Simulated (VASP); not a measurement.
Runs of VASP 6.6.1 on SrB3Pt. Symmetry: Pm-3m, No. 221, cubic system. Conventional cell: a = 4.541 Å, b = 4.541 Å, c = 4.541 Å, α = 90.00°, β = 90.00°, γ = 90.00°. Sr (site symmetry m-3m) is surrounded by 6 B at 2.27 Å. B (site symmetry 4/mmm) has 2 Sr at 2.27 Å as nearest neighbours. Pt (site symmetry m-3m) has 12 B at 3.21 Å as nearest neighbours. The cell comes from a database or a generator and needn't be the stable form of this composition.

```tsv
level	U	target pressure	other keys	gap on the mesh (eV)	pressure (GPa)	V0 (Å³/atom)
PBE+U	Pt d U = 5 eV	-	-	none	0.0	21.33
PBE	-	-	-	none	0.1	19.28
PBE+U	Pt d U = 4 eV	-	-	none	0.0	20.97
PBE+U	Pt d U = 2 eV	-	-	none	0.0	20.18
PBE+U	Pt d U = 8 eV	-	-	none	0.0	22.79
PBE+U	Pt d U = 3 eV	-	-	none	0.1	(b)
PBE+U	Pt d U = 6 eV	-	-	none	0.0	(a)
PBE	-	50 GPa	ISYM = 0; PSTRESS = 500	none	50.0	-
```

Alike in all rows: task relaxation of cell and atoms; potentials or basis VASP PAW PBE potentials, release 64 (Sr_sv, B, Pt); no spin polarisation; cell relaxed; k mesh 5 × 5 × 5; cutoff (eV) 600; smearing fermi-dirac 0.05 eV.

Task: Fill in the values left out.

Result: (a) 21.85; (b) 20.56.

Caveats: the volume moved by over fifteen percent (some runs); the cell is relaxed towards a set pressure, so the enthalpy falls and the energy may rise (some runs).

A k mesh can miss the band edges, and rows without SOC leave out spin-orbit coupling on Pt, Sr.

A gap of «none» marks a metal or a gap under the smearing width.

Wall times with 5 atoms in the input: PBE+U cell relaxation (6 runs), 47 to 63 s each; PBE cell relaxation (2 runs), 41 s to 6.4 min each. They ran on one MPI rank of AMD EPYC 9R45 (Zen 5). Launch command: `mpirun -np 1 vasp_std > vasp.out`. This isn't a like-for-like benchmark. The hosts were shared with other jobs.

Checking the settings:

There is a warning in the output of one of the VASP runs behind these results (SrB3Pt, PBE+U, 5×5×5 mesh):

```
Your highest band is occupied at some k-points! Unless you are
performing a calculation for an insulator or semiconductor, without
unoccupied bands, you have included TOO FEW BANDS!! Please increase
the parameter NBANDS in file INCAR to ensure that the highest band
is unoccupied at all k-points. It is always recommended to include
a few unoccupied bands to accelerate the convergence of
molecular-dynamics runs (even for insulators or semiconductors),
since the presence of unoccupied bands improves wavefunction
prediction and helps to suppress 'band-crossings'.
```

With 18 bands the highest one wasn't always empty. A run without an empty band can't tell whether further states should be occupied, and if they should, its results are off.

The run was repeated with this line in the INCAR, all else as before:

```
NBANDS = 26
```

The warning no longer appears.

|  | first run | second run |
| --- | --- | --- |
| relaxed volume per atom (Å³) | 22.79 | 22.79 |

Here the values hardly move, which could only be known by checking.

Both runs used VASP 6.6.1, the later one in a build with local bug fixes. The second took 66 s on one core of an Intel Xeon 6975P-C, on a shared host.
